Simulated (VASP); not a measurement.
# NaGeCl3 (Pm-3m) in VASP: further runs, part 2 of 2

VASP 6.6.1. The steps go on from the part before.

### Step 6. Single point, PBE (strain -2.5%)

INCAR

```
SYSTEM = NaGeCl3
PREC = Accurate
ENCUT = 520
EDIFF = 1E-6
ISMEAR = -1
SIGMA = 0.02
LREAL = .FALSE.
LASPH = .TRUE.
NELM = 60
ALGO = Normal
ISIF = 2
LWAVE = .FALSE.
LCHARG = .FALSE.
GGA = PE
NBANDS = 29
```

KPOINTS

```
Automatic mesh
0
G
  6 6 6
  0 0 0
```

POSCAR

```
NaGeCl3
1.0
    5.0610987130      0.0000000000      0.0000000000
    0.0000000000      5.0610987130      0.0000000000
    0.0000000000      0.0000000000      5.0610987130
Na Ge Cl
1 1 3
Direct
    0.0000000000      0.0000000000      0.0000000000
    0.5000000000      0.5000000000      0.5000000000
    0.5000000000      0.5000000000      0.0000000000
    0.5000000000      0.0000000000      0.5000000000
    0.0000000000      0.5000000000      0.5000000000
```

Potentials or basis: VASP PAW PBE potentials, release 64 (Na_pv, Ge_d, Cl).

Run with:

```sh
cat potpaw_PBE.64/Na_pv/POTCAR potpaw_PBE.64/Ge_d/POTCAR potpaw_PBE.64/Cl/POTCAR > POTCAR
mpirun -np 1 vasp_std > vasp.out
```

OUTCAR:

```text
SYSTEM = NaGeCl3
   PREC = Accurate
   ENCUT = 520
   EDIFF = 1E-6
   ISMEAR = -1
   LREAL = .FALSE.
   LASPH = .TRUE.
   NELM = 60
   ISIF = 2
   GGA = PE

 ion  position               nearest neighbor table
   1  0.000  0.000  0.000-
   2  0.500  0.500  0.500-   3 2.53   4 2.53   5 2.53   3 2.53   4 2.53   5 2.53
   3  0.500  0.500  0.000-   2 2.53   2 2.53
   4  0.500  0.000  0.500-   2 2.53   2 2.53
   5  0.000  0.500  0.500-   2 2.53   2 2.53

  LATTYP: Found a simple cubic cell.
 ALAT       =     5.0610987130

  Lattice vectors:

 A1 = (   5.0610987130,   0.0000000000,   0.0000000000)
 A2 = (   0.0000000000,   5.0610987130,   0.0000000000)
 A3 = (   0.0000000000,   0.0000000000,   5.0610987130)

Analysis of symmetry for initial positions (statically):
=====================================================================
 Subroutine PRICEL returns:
 Original cell was already a primitive cell.

 Routine SETGRP: Setting up the symmetry group for a
 simple cubic supercell.

 Subroutine GETGRP returns: Found 48 space group operations
 (whereof 48 operations were pure point group operations)
 out of a pool of 48 trial point group operations.

The static configuration has the point symmetry O_h .

Analysis of symmetry for dynamics (positions and initial velocities):
=====================================================================
 Subroutine PRICEL returns:
 Original cell was already a primitive cell.

 Routine SETGRP: Setting up the symmetry group for a
 simple cubic supercell.

 Subroutine GETGRP returns: Found 48 space group operations
 (whereof 48 operations were pure point group operations)
 out of a pool of 48 trial point group operations.

The dynamic configuration has the point symmetry O_h .

[... 115 lines left out ...]
   EFERMI_NEDOS =   21; number of points for ismear=-14 and -15
   IALGO  =     38    algorithm
   IMIX   =      4    mixing-type and parameters
     AMIX     =   0.40;   BMIX     =  1.00
     AMIX_MAG =   1.60;   BMIX_MAG =  1.00
  volume/ion in A,a.u.               =      25.93       174.97
  Fermi-wavevector in a.u.,A,eV,Ry     =   1.124380  2.124770 17.200899  1.264230
  Thomas-Fermi vector in A             =   2.261052
   LORBIT       =      0    0 simple, 1 ext, 2 COOP (PROOUT), +10 PAW based schemes
   GGA     = PE    functional components
   LHFCALC =     F    Hartree Fock is set to
   AEXX    =    0.0000 exact exchange contribution
   IVDW    =     0    specifies the selected vdW correction
   LEPSILON=     F    determine dielectric tensor
   LRPA    =     F    only Hartree local field effects (RPA)
 non-spin polarized calculation
  energy-cutoff  :      520.00
  volume of cell :      129.64
 maximum number of plane-waves:      3532
 NGX is ok and might be reduce to    40
   NGX = 19   NGY = 19   NGZ = 19

 number of electron      41.9999981 magnetization

 Free energy of the ion-electron system (eV)
  ---------------------------------------------------
  ext. energy  EPLUGINS =         0.00000000
  ---------------------------------------------------
  free energy    TOTEN  =       -16.56763206 eV

  energy without entropy =      -16.56760855  energy(sigma->0) =      -16.56762030

 E-fermi :   3.7125     XC(G=0):  -8.0830

 val. band max:        3.6213409591   @ k =   0.5000   0.5000   0.5000
 cond. band min:       3.8257876439   @ k =   0.5000   0.5000   0.5000
 fundamental gap:      0.2044466848
 Fermi energy:         3.7124967510

 k-point     1 :       0.0000    0.0000    0.0000
  band No.  band energies     occupation
      1     -22.7026      2.00000
      2     -22.7026      2.00000
      3     -22.7026      2.00000
      4     -22.3708      2.00000
      5     -22.3708      2.00000
      6     -22.3442      2.00000
[... 629 lines left out ...]
     28       9.6747      0.00000
     29      10.2959      0.00000

------------------------ aborting loop because EDIFF is reached ----------------------------------------

  FORCE on cell =-STRESS in cart. coord.  units (eV):
  Direction    XX          YY          ZZ          XY          YZ          ZX
  --------------------------------------------------------------------------------------
  -------------------------------------------------------------------------------------
  Total        2.4671060      2.4671060      2.4671060     -0.0000000     -0.0000000      0.0000000
  in kB       30.4904594     30.4904594     30.4904594     -0.0000000     -0.0000000      0.0000000
  external PRESSURE =      30.4904594 kB  Pullay stress =       0.0000000 kB

 VOLUME and BASIS-vectors are now :
 -----------------------------------------------------------------------------
  energy-cutoff  :      520.00
  volume of cell :      129.64
      direct lattice vectors                 reciprocal lattice vectors
     5.061098713  0.000000000  0.000000000     0.197585555  0.000000000  0.000000000
     0.000000000  5.061098713  0.000000000     0.000000000  0.197585555  0.000000000
     0.000000000  0.000000000  5.061098713     0.000000000  0.000000000  0.197585555

 POSITION                                       TOTAL-FORCE (eV/Angst)
 -----------------------------------------------------------------------------------
      0.00000      0.00000      0.00000         0.000000      0.000000      0.000000
      2.53055      2.53055      2.53055         0.000000      0.000000      0.000000
      2.53055      2.53055      0.00000         0.000000      0.000000      0.000000
      2.53055      0.00000      2.53055         0.000000      0.000000      0.000000
      0.00000      2.53055      2.53055         0.000000      0.000000      0.000000
 -----------------------------------------------------------------------------------
    total drift:                               -0.000000      0.000000     -0.000000

  FREE ENERGIE OF THE ION-ELECTRON SYSTEM (eV)
  ---------------------------------------------------
  free  energy   TOTEN  =       -16.5676320637 eV

  energy  without entropy=      -16.5676085461  energy(sigma->0) =      -16.56762030
```

OSZICAR:

```text
N       E                     dE             d eps       ncg     rms          rms(c)
DAV:   1     0.428628610501E+03    0.42863E+03   -0.20076E+04  1429   0.215E+03
DAV:   2     0.485753486823E+02   -0.38005E+03   -0.36278E+03  1293   0.636E+02
DAV:   3    -0.139839900652E+02   -0.62559E+02   -0.61620E+02  1426   0.161E+02
DAV:   4    -0.170978104463E+02   -0.31138E+01   -0.31028E+01  1388   0.444E+01
DAV:   5    -0.171861183884E+02   -0.88308E-01   -0.88274E-01  1465   0.704E+00    0.793E+00
DAV:   6    -0.166269991445E+02    0.55912E+00   -0.95585E-01  1673   0.570E+00    0.474E+00
DAV:   7    -0.165725177329E+02    0.54481E-01   -0.28492E-01  1506   0.262E+00    0.201E+00
DAV:   8    -0.165681768305E+02    0.43409E-02   -0.33644E-02  1379   0.164E+00    0.303E-01
DAV:   9    -0.165676228895E+02    0.55394E-03   -0.30341E-03  1660   0.585E-01    0.103E-01
DAV:  10    -0.165676224664E+02    0.42305E-06   -0.13971E-03  1295   0.255E-01    0.362E-02
DAV:  11    -0.165676311965E+02   -0.87301E-05   -0.10177E-04  1473   0.109E-01    0.123E-02
DAV:  12    -0.165676320637E+02   -0.86718E-06   -0.84455E-06  1485   0.261E-02
   1 F= -.16567632E+02 E0= -.16567620E+02  d E =-.235176E-04
```

Wall time 35 s (1 thread of Intel Xeon 6975P-C (Granite Rapids), shared host); peak memory 0.27 GiB.

Results:

| Property | Result |
| --- | --- |
| Free energy | -16.5676 eV |
| Pressure | 3.0 GPa |
| Band gap on the k mesh | 0.20 eV, direct |

Levels at points of the mesh, in eV from the valence-band top:
```csv
k point,band 19,band 20,band 21,band 22,band 23,band 24
"(0.00, 0.00, 0.00)",-4.19,-4.19,-4.19,0.53,4.68,4.68
"(0.50, 0.00, 0.00)",-4.22,-4.22,-2.73,1.27,2.43,3.05
"(0.50, 0.50, 0.00)",-4.65,-3.61,-1.33,0.83,0.83,2.68
"(0.50, 0.50, 0.50)",-3.60,-3.60,0.00,0.20,0.20,0.20
```

Caveat: the cell differs from its parent crystal (strain -2.5%).

### Step 7. Overview

```csv
level,cell,smearing,gap on the mesh (eV),pressure (GPa)
PBE,"a = 5.061 Å, 5 atoms",fermi-dirac 0.02 eV,0.20,3.0
PBE,"a = 5.399 Å, 5 atoms",fermi-dirac 0.02 eV,1.25,-2.2
r2SCAN,"a = 5.061 Å, 5 atoms",gaussian 0.01 eV,0.28,2.1
```

Alike in all rows: task single point; potentials or basis VASP PAW PBE potentials, release 64 (Na_pv, Ge_d, Cl); no spin polarisation; k mesh 6 × 6 × 6; cutoff (eV) 520.

Caveats: the PAW data sets were made with another functional, which shifts forces and pressure a little (some runs).

Absolute energies hang on the potentials; compare differences alone.
